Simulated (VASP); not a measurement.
Set up this calculation in VASP 6.6.1, as the native input.

```yaml
Task: single point
Functional: PBE
Potentials_or_basis: VASP PAW PBE potentials, release 64 (W_sv, N)
Cutoff: 520 eV
k_mesh: 4 × 4 × 4
Occupations: gaussian, width 0.1 eV
Spin: no spin polarisation
Dipole_correction: no
Further_INCAR_settings: ALGO = Normal; EDIFF = 1e-06; NBANDS = 40
```

The structure of W3N4 lies in POSCAR:

```
W3N4
1.0
    7.7894541902      0.0000000000      0.0000000000
    0.0000000000      7.7894541902      0.0000000000
    0.0000000000      0.0000000000      7.7894541902
W N
3 4
Direct
    0.5000000000      0.5000000000      0.0000000000
    0.0000000000      0.5000000000      0.5000000000
    0.5000000000      0.0000000000      0.5000000000
    0.5000000000      0.5000000000      0.5000000000
    0.5000000000      0.0000000000      0.0000000000
    0.0000000000      0.5000000000      0.0000000000
    0.0000000000      0.0000000000      0.5000000000
```

The input as run:

INCAR

```
ALGO = Normal
EDIFF = 1E-6
ENCUT = 520
GGA = PE
ISIF = 2
ISMEAR = 0
LASPH = True
LCHARG = False
LREAL = False
LWAVE = False
NBANDS = 40
NELM = 100
PREC = Accurate
SIGMA = 0.1
```

KPOINTS

```
k-points
0
Gamma
  4 4 4
```

Potentials or basis: VASP PAW PBE potentials, release 64 (W_sv, N).

Run with:

```sh
$ cat potpaw_PBE.64/W_sv/POTCAR potpaw_PBE.64/N/POTCAR > POTCAR
$ mpirun -np 1 vasp_std > vasp.out
```

It gave:

```yaml
Pressure: -5.7 GPa
Band_gap_on_the_k_mesh: zero (bands 31 and 32 overlap by 0.08 eV)
```

Caveat: the highest band isn't always empty, so the run may have too few bands; the cell stands under tension; spin-orbit coupling is left out, which moves the levels of the heavy elements.

Run time: 34 min on 1 thread of Intel Xeon 8259CL, on a shared host, peak memory 0.59 GiB.

Follow-up:

The output of the VASP run above holds a warning:

```
Your highest band is occupied at some k-points! Unless you are
performing a calculation for an insulator or semiconductor, without
unoccupied bands, you have included TOO FEW BANDS!! Please increase
the parameter NBANDS in file INCAR to ensure that the highest band
is unoccupied at all k-points. It is always recommended to include
a few unoccupied bands to accelerate the convergence of
molecular-dynamics runs (even for insulators or semiconductors),
since the presence of unoccupied bands improves wavefunction
prediction and helps to suppress 'band-crossings'.
```

With 40 bands the highest one wasn't always empty. A run without an empty band can't tell whether further states should be occupied, and if they should, its results are off.

The run was repeated with this line in the INCAR, and nothing else changed:

```
NBANDS = 56
```

The warning no longer appears.

|  | first run | second run |
| --- | --- | --- |
| pressure (GPa) | -5.68 | -5.68 |

Here the values hardly move, which could only be known by checking.

Both runs used VASP 6.6.1, the later one in a build with local bug fixes. The second took 6.5 min on one core of an Intel Xeon 6975P-C, on a shared host.
